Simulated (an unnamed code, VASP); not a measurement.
## Te: VASP beside the unnamed code

```
CELL_PARAMETERS angstrom
-2.29322 2.25729 0.02306
0.08918 0.02472 -6.32269
-4.58348 -4.51164 0.08153
ATOMIC_POSITIONS crystal
Te 0.48142 0.75085 0.74411
Te 0.51688 0.24801 0.75475
Te 0.48961 0.75620 0.25612
Te 0.51210 0.24493 0.24502
```

Change from the starting cell: cell x4, atoms moved at random (sigma 0.05 Å) and cell strained at random (1.5 %), then relaxed without symmetry.

Alike in both runs: task relaxation of cell and atoms; functional PBE; k mesh 6 × 4 × 4; occupations gaussian, width 0.2 eV; no spin polarisation.

```csv
,VASP,unnamed code
version,VASP 6.6.1,unnamed code
potentials or method,"VASP PAW PBE potentials, release 64 (Te), cutoff 600 eV","scalar-relativistic, plane waves, PAW"
valence electrons in the cell,24,64
```

|  | VASP | unnamed code | unnamed code less VASP |
| --- | --- | --- | --- |
| gap on the k mesh at the Fermi level, each at its own relaxed structure (eV) | none | none | - |
| relaxed volume (Å³/atom) | 33.24 | 33.26 | +0.023 |
| relaxed length of the cell vector where the two differ most in proportion (Å) | 6.390 | 6.377 | -0.0126 |

A gap of «none» marks a metal or a gap that the smearing closes. VASP's potentials hold 24 valence electrons a cell and the unnamed code's 64, so a difference there can come from the potentials and not from the codes.

Spin-orbit coupling is off throughout. Noted on VASP's run: too few bands were computed for a metal, which may touch its energy and stress.

Time and hardware:

- unnamed code: 261 s of wall time on 1 thread of an Intel Xeon at 2.5 GHz (Skylake/Cascade Lake), started by `dft run input.yaml --threads 1 --pin off --max-ram 2560MiB --backend cpu --events-out ev --progress --plain --runs-dir out`.

Each run was timed once on a host shared with other jobs, which can slow it. The unnamed code's time covers its whole relaxation, of 6 steps. The unnamed code was a development build.

A closer look at the VASP input:

There is a warning in the output of the VASP run above:

```
Your highest band is occupied at some k-points! Unless you are
performing a calculation for an insulator or semiconductor, without
unoccupied bands, you have included TOO FEW BANDS!! Please increase
the parameter NBANDS in file INCAR to ensure that the highest band
is unoccupied at all k-points. It is always recommended to include
a few unoccupied bands to accelerate the convergence of
molecular-dynamics runs (even for insulators or semiconductors),
since the presence of unoccupied bands improves wavefunction
prediction and helps to suppress 'band-crossings'.
```

With 16 bands the highest one wasn't always empty. A run without an empty band can't tell whether further states should be occupied, and if they should, its results are off.

So the calculation was run again with this line in the INCAR, all else as before:

```
NBANDS = 23
```

The warning no longer appears.

|  | first run | second run |
| --- | --- | --- |
| relaxed volume per atom (Å³) | 33.24 | 33.24 |
| relaxed length of the third cell vector (Å) | 6.390 | 6.387 |

Here the values hardly move, which could only be known by checking.

Both runs used VASP 6.6.1, the later one in a build with local bug fixes.
